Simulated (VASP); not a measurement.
Input of a VASP 6.6.1 run:

POSCAR

```
LuAlN2
1.0
    1.5700210850      0.9064520961      5.0619872435
   -1.5700210850      0.9064520961      5.0619872435
    0.0000000000     -1.8129041922      5.0619872435
Al Lu N
1 1 2
Direct
    1.0000000000      0.0000000000      0.0000000000
    0.5000000000      0.5000000000      0.5000000000
    0.2595166145      0.2595166145      0.2595166145
    0.7404833855      0.7404833855      0.7404833855
```

INCAR.step1

```
SYSTEM = LuAlN2
  ALGO = Normal
  EDIFF = 1E-8
  ENCUT = 500
  GGA = PS
  ISMEAR = 0
  LASPH = .TRUE.
  LCHARG = .FALSE.
  LREAL = .FALSE.
  LWAVE = .TRUE.
  NELM = 80
  PREC = Accurate
  SIGMA = 0.01
```

INCAR.step2

```
SYSTEM = LuAlN2
  ALGO = Exact
  EDIFF = 1E-8
  ENCUT = 500
  GGA = PS
  ISMEAR = 0
  ISTART = 1
  LASPH = .TRUE.
  LCHARG = .FALSE.
  LOPTICS = .TRUE.
  LREAL = .FALSE.
  LWAVE = .TRUE.
  NBANDS = 76
  NELM = 1
  PREC = Accurate
  SIGMA = 0.01
```

File INCAR.step3:

```
SYSTEM = LuAlN2
  ALGO = EVGW0
  EDIFF = 1E-8
  ENCUT = 500
  ENCUTGW = 60.0
  GGA = PS
  ISMEAR = 0
  ISTART = 1
  LASPH = .TRUE.
  LCHARG = .FALSE.
  LREAL = .FALSE.
  LWAVE = .FALSE.
  NBANDS = 76
  NBANDSGW = 27
  NELMGW = 1
  NOMEGA = 48
  PREC = Accurate
  PRECFOCK = Fast
  SIGMA = 0.01
```

The input KPOINTS:

```
k-points
0
G
  2 2 2
  0 0 0
```

Potentials or basis: VASP PAW PBE potentials, release 64 (Al_GW, Lu, N_GW).

Run with:

```console
$ cat potpaw_PBE.64/Al_GW/POTCAR potpaw_PBE.64/Lu/POTCAR potpaw_PBE.64/N_GW/POTCAR > POTCAR
$ cp INCAR.step1 INCAR
$ mpirun -np 1 vasp_std > vasp.out
$ cp INCAR.step2 INCAR
$ mpirun -np 1 vasp_std > vasp.out
$ cp INCAR.step3 INCAR
$ mpirun -np 1 vasp_std > vasp.out
```

Task: Predict the quasiparticle gap.

Result: 1.06 eV.

Task: Estimate the least direct quasiparticle gap.

Result: 3.26 eV.

Task: What does it give for the band gap on the k mesh, mean-field level?

Result: 0.24 eV, indirect (least direct gap 1.82 eV).

Caveat: the k points lie up to 1.17 Å⁻¹ apart; screening cutoff and mesh are small and nothing is extrapolated, so the quasiparticle values aren't converged; spin-orbit coupling is left out, which moves the levels of the heavy elements. A k mesh can miss the band edges.

The VASP run behind this (4 atoms in its input) took 3.1 min of wall time on one MPI rank of Intel Xeon 8259CL. The host was shared with other jobs.

Follow-up:

There is a warning in the output of the VASP run above:

```
Automatic setting of frequency mesh for GW failed. Frequency mesh
properly not suitable for determining QP energies. Consider
increasing number of kpoints.
```

The frequency grid, with NOMEGA = 48 and OMEGAMAX left to VASP, is too coarse for a Kohn–Sham gap of 0.24 eV. The warning speaks of k-points, but it appears when OMEGAMAX/NOMEGA is more than about half the Kohn–Sham gap, and a denser frequency grid ends it on the same k mesh.

The run was repeated with these lines in the INCAR, all else as before:

```
NOMEGA = 288
OMEGAMAX = 30
```

The warning no longer appears. A third run, with NOMEGA = 432, tests whether that is enough.

|  | first run | second run | third run |
| --- | --- | --- | --- |
| quasiparticle gap (eV) | 1.06 | 0.92 | 0.94 |
| least direct quasiparticle gap (eV) | 3.26 | 3.11 | 3.13 |

The coarse grid made the gap 0.14 eV wider than the second run's. Refining further moves it by only 0.02 eV, so about 0.94 eV is the value to keep from these settings. The k mesh, the bands and the response cutoff are unchanged, so this says nothing about their convergence.

All runs used VASP 6.6.1, the later ones in a build with local bug fixes that don't change this comparison. The second took 63 s on one core of an Intel Xeon 6975P-C, on a shared host.
